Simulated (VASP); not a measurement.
PmSe:

```
Pm Se
1.0
     0.00000    3.22319    3.22319
     3.22319    0.00000    3.22319
     3.22319    3.22319    0.00000
Pm Se
1 1
Cartesian
  0.0000 0.0000 0.0000
  1.6116 1.6116 1.6116
```

The cell comes from a database or a generator and needn't be the stable form of this composition.

Base run:

```yaml
Program: VASP 6.6.1
Functional: LDA
Potentials_or_basis: VASP PAW PBE potentials, release 64 (Pm, Se)
Cutoff: 520 eV
k_mesh: 5 × 5 × 5
Occupations: gaussian, width 0.05 eV
Spin: collinear spin, random start
Starting_moments: "[-0.13, 0.0] μB"
Hubbard_terms: Pm f U = 4 eV
```

Its results: band gap on the k mesh none (metal or under the smearing width); pressure 1.7 GPa; net moment -0.93 μB per cell; site moments Pm -0.75; Se +0.02 μB.

The run is repeated on the same cell with these changes: spin from collinear spin, random start to collinear spin, zero start; further incar settings from ALGO = Normal; EDIFF = 1e-07; NBANDS = 22 to ALGO = Normal; EDIFF = 1e-07. What comes out?

Band gap on the k mesh none (metal or under the smearing width); pressure 2.1 GPa; net moment -4.87 μB per cell; site moments Pm -4.43; Se +0.04 μB.

Caveats: the magnetic or orbital state may not be the lowest; the PAW data sets were made with another functional, which shifts forces and pressure a little; spin-orbit coupling is left out, which moves the levels of the heavy elements.

Not every run made on this cell is shown here.

Cost: of two timed runs behind this (LDA+U single point; inputs of 2 atoms), the shorter took 85 s of wall time and the longer 2.4 min, on one MPI rank of Intel Xeon Platinum 8375C (Ice Lake). Launch command: `mpirun -np 1 vasp_std > vasp.out`. The hosts were shared with other jobs.

Refining the calculation:

There is a warning in the output of one of the VASP runs behind these results (PmSe, LDA+U, 5×5×5 mesh):

```
Your highest band is occupied at some k-points! Unless you are
performing a calculation for an insulator or semiconductor, without
unoccupied bands, you have included TOO FEW BANDS!! Please increase
the parameter NBANDS in file INCAR to ensure that the highest band
is unoccupied at all k-points. It is always recommended to include
a few unoccupied bands to accelerate the convergence of
molecular-dynamics runs (even for insulators or semiconductors),
since the presence of unoccupied bands improves wavefunction
prediction and helps to suppress 'band-crossings'.
```

With 14 bands the highest one wasn't always empty. A run without an empty band can't tell whether further states should be occupied, and if they should, its results are off.

The run was repeated with this line in the INCAR, and nothing else changed:

```
NBANDS = 20
```

The warning no longer appears.

|  | first run | second run |
| --- | --- | --- |
| energy per atom, σ → 0 (eV) | -6.8970 | -6.7669 |
| pressure (GPa) | 2.08 | 2.55 |
| size of the cell's net moment (μB) | 4.87 | 4.91 |

With the change the energy per atom rises by 0.1301 eV and the pressure rises by 0.47 GPa. The second run ends at a higher free energy than the first, so it may have settled in another state. The other settings and the input cell are as before, and weren't tested.

Both runs used VASP 6.6.1, the later one in a build with local bug fixes that don't change this comparison. The second took 48 s on one core of an Intel Xeon 6975P-C, on a shared host.
